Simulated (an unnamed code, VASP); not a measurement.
# Cross-check of TeWS between VASP and the unnamed code, part 2 of 2

Wanted: the spread between two codes on one cell, functional and k mesh. The cell is taken from a series of runs on this material, whose earlier steps may have relaxed, scaled, displaced or heated it; both programs get it as it stands.

VASP 6.6.1 and the unnamed code.

So far: Starting point; VASP: zone-centre phonons, PBEsol.

### Step 3. The unnamed code: zone-centre phonons, PBEsol

Level of this step: the unnamed code beside VASP: Kohn-Sham DFT, plane waves, PBEsol (unnamed code).

The unnamed code runs on its PAW soft_1 files.

The same cell, functional and mesh now go to the unnamed code, which takes its cutoff from its data sets.

File input.yaml:

```yaml
crystal:
  lattice:
    - [3.3164321266, 0.0, 0.0]
    - [-1.6582160633, 2.7859510374, 0.0]
    - [0.0, 0.0, 30.4]
  atoms:
    - { symbol: W, position: [0.3317444508, 0.6634889016, 0.3325777569] }
    - { symbol: S, position: [0.6676606913, 0.3353213826, 0.3817876432] }
    - { symbol: Te, position: [0.6672615246, 0.3345230491, 0.2691872314] }
  periodic: [true, true, false]
kpoints:
  mp_grid: { grid: [9, 9, 1] }
hamiltonian:
  xc: pbesol
  pseudopotentials: { kind: paw, paw: { folder: soft_1 }, xc_functional: pbe }
scf:
  occupations: { method: fixed }
output:
  eigenvalues: true
phonons:
  method: dfpt
```

On the command line:

```sh
> dft run input.yaml --threads 4 --pin off --max-ram 16384MiB --backend cpu --events-out ev --progress --plain --runs-dir out
```

Numbers of over 12 decimals in the logs are rounded to 6 here.

The program printed:

```text
zone centre: on kpoints.mp_grid the ground state, and the responses unless they are solved on pairs of k-points, stand on 25 of the mesh's 81 k-points, reduced under 2 symmetry operations, with k and −k counted as one. Each operation leaves every solved displacement unchanged or reverses it
Engine: dft, aarch64-unknown-linux-gnu
Pseudopotentials: kind: paw
Pseudopotential: W, paw, valence charge 14, recommended cutoff 420 eV (normal), soft_1/W.paw
Pseudopotential: S, paw, valence charge 6, recommended cutoff 420 eV (normal), soft_1/S.paw
Pseudopotential: Te, paw, valence charge 16, recommended cutoff 420 eV (normal), soft_1/Te.paw
Functional definition: PBEsol
  exchange = pbesol_x
  correlation = pbesol_c
Crystal: 3 atoms, lattice volume = 280.878 Å³
Basis set: ecut = 420 eV, 5597 PW (Γ), exchange–correlation on 48×48×432 points (8 copies of the dense FFT grid, shifted against one another)
Bands: 22, of which v1, the nominal top of the filled ones, is band 18 counted from 1 (17 counted from 0)
Symmetry: 2 space group operations
k-points: 25 of 81 (time reversal used)
Non-local potential: W, projectors of the file, l = 0: 3, l = 1: 2, l = 2: 2, l = 3: 1
Non-local potential: S, projectors of the file, l = 0: 2, l = 1: 2, l = 2: 1
Non-local potential: Te, projectors of the file, l = 0: 2, l = 1: 2, l = 2: 2, l = 3: 1
PAW form: soft (Blöchl's): semilocal exchange-correlation on the pseudo side does not see the compensation charge
PAW frozen core: W, regenerated for the run's functional, and the local potential with it (the file was generated under x = pbe(κ = 0.804, μ = 0.219515), c = pbe(β = 0.066725))
PAW frozen core: S, regenerated for the run's functional, and the local potential with it (the file was generated under x = pbe(κ = 0.804, μ = 0.219515), c = pbe(β = 0.066725))
PAW frozen core: Te, regenerated for the run's functional, and the local potential with it (the file was generated under x = pbe(κ = 0.804, μ = 0.219515), c = pbe(β = 0.066725))
PAW one-centre angular grid: W, 590 points (default); XC on 64 Gauss nodes
PAW one-centre angular grid: S, 110 points (default); XC on 64 Gauss nodes
PAW one-centre angular grid: Te, 590 points (default); XC on 64 Gauss nodes
Initial density: superposition of atomic densities (neutral atoms: chi_scale 0, normalization atom)
Initial wavefunctions: pseudopotential atomic-orbital guess
Functional: x = pbesol(κ = 0.804, μ = 0.123457), c = pbesol(β = 0.046)
SCF iter   1: F=—  HF=-18045.862369 eV  |F-HF|=—  |Δ(HF+E_count)|=         —  Δρ=1.72e-2  dr2=4.09e0  ethr=3.10e-3  ⟨swp⟩=7.3  Hψ=3388  notcnv=0  defer=44
preconditioner: auto → Resta (q_TF=auto, 1.937 Å⁻¹)  ε∞=2.3  [insulator: Δε(μ)=1.617 eV  Ē_g=8.323 eV  n_scr=18 (ndim 8)  ℏωp=9.4 eV  f_vac=0.749  ε∞_Penn≈2.3  vacuum switching on, ρ_ref=5.0e-3 e/Å³]
SCF iter   2: F=—  HF=-18046.172048 eV  |F-HF|=—  |Δ(HF+E_count)|=   3.10e-1  Δρ=1.77e-2  dr2=1.09e1  ethr=3.10e-3  ⟨swp⟩=7.0  Hψ=2058  notcnv=0  defer=48  recentre
SCF iter   3: F=—  HF=-18045.427150 eV  |F-HF|=—  |Δ(HF+E_count)|=   7.45e-1  Δρ=1.05e-2  dr2=1.05e0  ethr=3.10e-3  ⟨swp⟩=6.2  Hψ=1664  notcnv=0  defer=48
SCF iter   4: F=—  HF=-18045.270726 eV  |F-HF|=—  |Δ(HF+E_count)|=   1.56e-1  Δρ=2.91e-3  dr2=2.41e-2  ethr=2.91e-3  ⟨swp⟩=3.4  Hψ=1021  notcnv=0  defer=48
SCF iter   5: F=—  HF=-18045.268548 eV  |F-HF|=—  |Δ(HF+E_count)|=   2.18e-3  Δρ=1.31e-3  dr2=6.31e-3  ethr=6.70e-5  ⟨swp⟩=4.0  Hψ=1393  notcnv=0  defer=50
SCF iter   6: F=—  HF=-18045.267859 eV  |F-HF|=—  |Δ(HF+E_count)|=   6.88e-4  Δρ=3.33e-4  dr2=4.62e-4  ethr=1.75e-5  ⟨swp⟩=4.2  Hψ=1282  notcnv=0  defer=50
SCF iter   7: F=—  HF=-18045.267941 eV  |F-HF|=—  |Δ(HF+E_count)|=   8.20e-5  Δρ=1.27e-4  dr2=4.46e-5  ethr=1.28e-6  ⟨swp⟩=3.2  Hψ=1116  notcnv=0  defer=50
SCF iter   8: F=—  HF=-18045.267965 eV  |F-HF|=—  |Δ(HF+E_count)|=   2.39e-5  Δρ=4.22e-5  dr2=7.15e-6  ethr=1.24e-7  ⟨swp⟩=3.5  Hψ=1222  notcnv=0  defer=50
SCF iter   9: F=—  HF=-18045.267973 eV  |F-HF|=—  |Δ(HF+E_count)|=   7.57e-6  Δρ=9.64e-6  dr2=4.65e-7  ethr=1.98e-8  ⟨swp⟩=3.6  Hψ=1209  notcnv=0  defer=50
SCF iter  10: F=—  HF=-18045.267962 eV  |F-HF|=—  |Δ(HF+E_count)|=   1.07e-5  Δρ=3.08e-6  dr2=4.42e-8  ethr=1.29e-9  ⟨swp⟩=3.1  Hψ=1045  notcnv=0  defer=49
SCF iter  11: F=—  HF=-18045.267962 eV  |F-HF|=—  |Δ(HF+E_count)|=   2.22e-8  Δρ=1.16e-6  dr2=2.05e-8  ethr=1.23e-10  ⟨swp⟩=3.7  Hψ=1222  notcnv=0  defer=49
SCF iter  12: F=—  HF=-18045.267962 eV  |F-HF|=—  |Δ(HF+E_count)|=  7.93e-10  Δρ=4.73e-7  dr2=4.10e-9  ethr=5.71e-11  ⟨swp⟩=2.5  Hψ=683  notcnv=0  defer=49
SCF iter  13: F=—  HF=-18045.267962 eV  |F-HF|=—  |Δ(HF+E_count)|=  3.35e-10  Δρ=1.82e-7  dr2=2.79e-10  ethr=1.14e-11  ⟨swp⟩=3.1  Hψ=888  notcnv=0  defer=49
SCF iter  14: F=-18045.267962 eV  HF=-18045.267962 eV  |F-HF|=6.55e-11  |Δ(HF+E_count)|=  9.46e-11  Δρ=6.94e-8  dr2=2.53e-11  ethr=1.00e-12  ⟨swp⟩=23.2  Hψ=6335  notcnv=0
SCF 1 converged in 14 iterations: F = -18045.267962 eV  dr2 = 2.53e-11
  greatest PAW one-centre occupation: 0.999 electrons in one spin orbital (limit 2), on the W atom at site 0 (counted from 0), in its partial waves of l = 0
DFPT response loops at Γ: preconditioner auto → none (the input reference at scf.mixing.eps_inf says where Resta's filter doesn't serve); β = 0.50; Broyden in place of MSR1
SCF converged after 14 iterations
Free energy (F): -18045.267962 eV
Harris-Foulkes:  -18045.267962 eV  (|F-HF|=6.55e-11)
Internal energy: -18045.267962 eV  (E = F + TS)
E sigma→0 (E₀):  -18045.267962 eV
Fermi energy:    -5.196942 eV
--- Per-component energies (eV) ---
  E_band       = -1019.021327
  E_kinetic    = 704.016563
  E_local      = -78503.838199  (includes V_loc(G=0)·N_el)
  E_nonlocal   = 81.501485
  E_hartree    = 38844.353866
  E_xc         = -476.715295
  E_vxc        = -417.339517  (∫ρ·V_xc dr)
  E_paw        = -13638.211101  (= ΣΔE_a)
  E_vpaw       = -572.069048  (= ΣTr[D̂ρ^β])
  E_aug_tail   = 0.000233  (compensation charges beyond the density's cutoff)
  E_ewald      = 34942.965868
  E_core_change = 0.658618  (= ΣΔE_core)
  E_smearing   = -0.000000  (= −TS)
  E_closure    = 0.000000  (closes the sum)
  Σ components = -18045.267962   (vs F -18045.267962, Δ=0.00e0)
--- Band table (eV; the first three rows and the last of 25) ---
  k-point 0: bands = [... 14 lower, -7.6820, -5.9310, -5.6544, -5.1969, -2.2290 (-2.2290°), -2.0386 (-2.0386°), -1.3780, -1.1247]
  k-point 1: bands = [... 14 lower, -7.7029, -6.1192, -6.0737, -5.2002, -2.3082 (-2.3082°), -2.1662 (-2.1662°), -1.8925, -1.2929]
  k-point 2: bands = [... 14 lower, -7.8994, -6.8879, -6.2289, -5.6430, -3.2799, -2.5430, -2.0792, -1.0771]
  k-point 24: bands = [... 14 lower, -8.5775, -7.9994, -6.9300, -5.5724, -3.5978, -2.5929, -1.9718, -0.8044]
  ° read free of the cell's end (the report's vacuum.weakly_bound_levels)
--- Phonons (Γ-DFPT): 9 representative perturbations + reference, on 25 of 81 k-points (Σ response iterations 41) ---
  k mesh reduced under 2 symmetry operations, with k and −k counted as one. Each operation leaves every solved displacement unchanged or reverses it
  ASR residual: 5.603e-5 → 0.000e0 eV/Å²; symmetrization residual: 1.603e-5 eV/Å²
  ASR residual per site (eV/Å²): 2.25e-5 5.60e-5 5.46e-5
  Γ frequencies (cm⁻¹): 0.00 0.00 0.00 152.13 153.50 218.25 320.97 326.58 403.27
  non-analytic LO–TO correction: not included (Born effective charges unavailable; polar crystals: no LO–TO splitting at Γ)
```

Elapsed: 44 s, on 4 threads of Arm Neoverse V2, shared host; peak memory 1 GiB.

In the SCF lines HF is the Harris–Foulkes energy and dr2 the Hartree energy of the density residual, in eV; the loop may stop once dr2 is under the threshold and the program's other checks hold. Hψ counts applications of the Hamiltonian.

### Step 4. Comparison

Known differences besides the potentials themselves: fixed occupations in the unnamed code, narrow Gaussian smearing in VASP; the unnamed code cuts the interaction across the vacuum, VASP repeats the sheet with a dipole correction (LDIPOL); the data sets hold 36 valence electrons in the unnamed code (on its PAW soft_1 files) and 18 in VASP; the cutoff is 420 eV in the unnamed code and 600 eV in VASP; the unnamed code makes its cores anew for this functional, VASP keeps those of its PBE data sets. Total energies have different zeros and are not compared.

Both answers:

```
                              quantity  unnamed  VASP  difference
frequency 1 of the sorted lists (cm⁻¹)     0.0  -26.5       +26.5
```

That frequency is where the two lists differ most. Here are all the zone-centre modes by rising frequency (cm⁻¹; imaginary ones negative). Three are rigid translations and should lie at zero:

```
program                                                      modes
 unnamed   0.0, 0.0, 0.0, 152.1, 153.5, 218.2, 321.0, 326.6, 403.3
   VASP  -26.5, 0.0, 0.0, 152.1, 153.4, 217.7, 322.5, 328.3, 423.4
```

Not compared: the zone-centre modes one by one (VASP has an acoustic mode far from zero). Where the cell holds vacuum, a pressure given here is an average over it and none of the material.

### Step 5. Outcome

- difference in frequency 1 of the sorted lists (zone-centre phonons, PBEsol): 27 cm⁻¹

The difference in frequency 1 of the sorted lists is 27 cm⁻¹ (zone-centre phonons, PBEsol). The data sets hold unlike numbers of valence electrons (36 in the unnamed code and 18 in VASP), so part of the differences may come from the potentials. What causes the difference of the zone-centre phonons, PBEsol pair stays open here. Such differences can come from data sets, numerical settings and the points named under the comparisons, not from the functional's error against experiment.

### Rerun: the dipole correction in a response run

The run discussed here is shown in an earlier part, not in this one.

The input of VASP's phonon run of TeWS at PBEsol combines linear response (IBRION = 8) with the dipole correction (LDIPOL). VASP doesn't warn of that, but in this version the combination can spoil the modes that move atoms along the normal. The modes show it: a free slab can be moved in any direction at no cost, so three of them must be zero, yet only two lie within 10 cm⁻¹ of zero.

The rerun leaves the dipole correction out. Changes to INCAR:

```diff
-LDIPOL = .TRUE.
-IDIPOL = 3
-DIPOL = 0.5 0.5 0.328
-LVHAR = .TRUE.
-KPAR = 2
+KPAR = 8
```

KPAR shares the k points among the ranks. The runs side by side:

| run | LDIPOL |
| --- | --- |
| first run | on |
| rerun | off |
| finite displacements | on |

The modes in cm⁻¹, with imaginary ones negative and each column sorted, so that a row need not be the same vibration throughout:

| no. | first run | rerun | finite displacements | unnamed code, unchanged |
| --- | --- | --- | --- | --- |
| 1 | -26.5 | 0.0 | 0.0 | 0.0 |
| 2 | 0.0 | 0.0 | 0.0 | 0.0 |
| 3 | 0.0 | 0.0 | 0.0 | 0.0 |
| 4 | 152.1 | 152.1 | 152.1 | 152.1 |
| 5 | 153.4 | 153.4 | 153.4 | 153.5 |
| 6 | 217.7 | 219.0 | 218.9 | 218.2 |
| 7 | 322.5 | 322.6 | 322.5 | 321.0 |
| 8 | 328.3 | 328.2 | 328.1 | 326.6 |
| 9 | 423.4 | 406.6 | 406.6 | 403.3 |

Finite displacements (IBRION = 6) are an independent check, and do work with the dipole correction. Row by row, the rerun and that check differ by at most 0.1 cm⁻¹. The first run was on 2 MPI ranks of Intel Xeon Platinum 8259CL at 2.50GHz (Skylake/Cascade Lake), shared host. The new runs used another build of VASP 6.6.1, on 8 MPI ranks of AMD EPYC (Zen 3) in a virtual machine, shared host.

Row by row, the first run and the rerun differ most at no. 1 (-26.5 against 0.0 cm⁻¹) and no. 9 (423.4 against 406.6 cm⁻¹). Row by row, the rerun and the unnamed code differ by at most 3.3 cm⁻¹. These values supersede the first ones. Other numbers and conclusions above still rest on the first settings, and may be off too.

[Lines on the potential files, build, host, timing and source positions are cut from VASP's logs without a mark.]

[Logs are printed without paths, hosts, clocks, repeated set-up lines and the standing remarks that a program may print on its own settings, such as how far it seeks lower states.]

[Hosts, paths, dates, database ids (printed as entryN), source tags and the programs' standing remarks are cut or masked in the printed files.]

[VASP runs that did not converge can be left out without a line of their own.]
